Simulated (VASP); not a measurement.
NaF, 2 atoms in the cell. It takes space group I4/mmm (No. 139, tetragonal). Conventional cell: a = 3.249 Å, b = 3.249 Å, c = 4.337 Å, α = 90.00°, β = 90.00°, γ = 90.00°. Na (site symmetry 4/mmm) has 6 F at 2.17 to 2.30 Å within 2.9 Å. F (site symmetry 4/mmm) has 6 Na at 2.17 to 2.30 Å within 2.9 Å.  This cell differs from its parent crystal: uniaxial x strain -5.6%.

```yaml
Program: VASP 6.6.1
Task: single point
Functional: r2SCAN
Potentials_or_basis: VASP PAW PBE potentials, release 64 (Na_sv, F)
Cutoff: 660 eV
k_mesh: 10 × 10 × 10
Occupations: gaussian, width 0.01 eV
Spin: no spin polarisation
Dipole_correction: no
Further_INCAR_settings: ALGO = Normal; EDIFF = 1e-06; NBANDS = 15
```

Potentials or basis: VASP PAW PBE potentials, release 64 (Na_sv, F).

Run with:

```bash
$ cat potpaw_PBE.64/Na_sv/POTCAR potpaw_PBE.64/F/POTCAR > POTCAR
$ cp INCAR.step1 INCAR
$ mpirun -np 1 vasp_std > vasp.out
$ cp INCAR.step2 INCAR
$ mpirun -np 1 vasp_std > vasp.out
```

Hardware: 1 thread of Intel(R) Xeon(R) 6975P-C (Granite Rapids), on a shared host.

Question: How long does it take, and how much memory?

Answer: Wall time 68 s on 1 thread of Intel(R) Xeon(R) 6975P-C (Granite Rapids), with other jobs on the host, peak memory 0.18 GiB. Counts: k points 102.

A closer look at the VASP input:

A setting needs another look in the VASP run above. ENCUT = 660 eV leaves little margin over the default cutoff (ENMAX) of the Na_sv potential. An incomplete basis shows most in the stress, where it acts as a false pressure (Pulay stress), and so also in a relaxed cell. The usual choice for stresses is about 1.3 times the largest ENMAX.

The run was repeated with this line in the INCAR, and nothing else changed:

```
ENCUT = 840
```

|  | first run | second run |
| --- | --- | --- |
| pressure (GPa) | -0.41 | 3.96 |

With the change the pressure rises by 4.37 GPa. As far as this setting goes, the second run's values are the better ones. The other settings and the input cell are as before, and weren't tested.

Both runs used VASP 6.6.1, the later one in a build with local bug fixes that don't change this comparison. The second took 75 s on one core of an Intel Xeon 6975P-C, on a shared host.
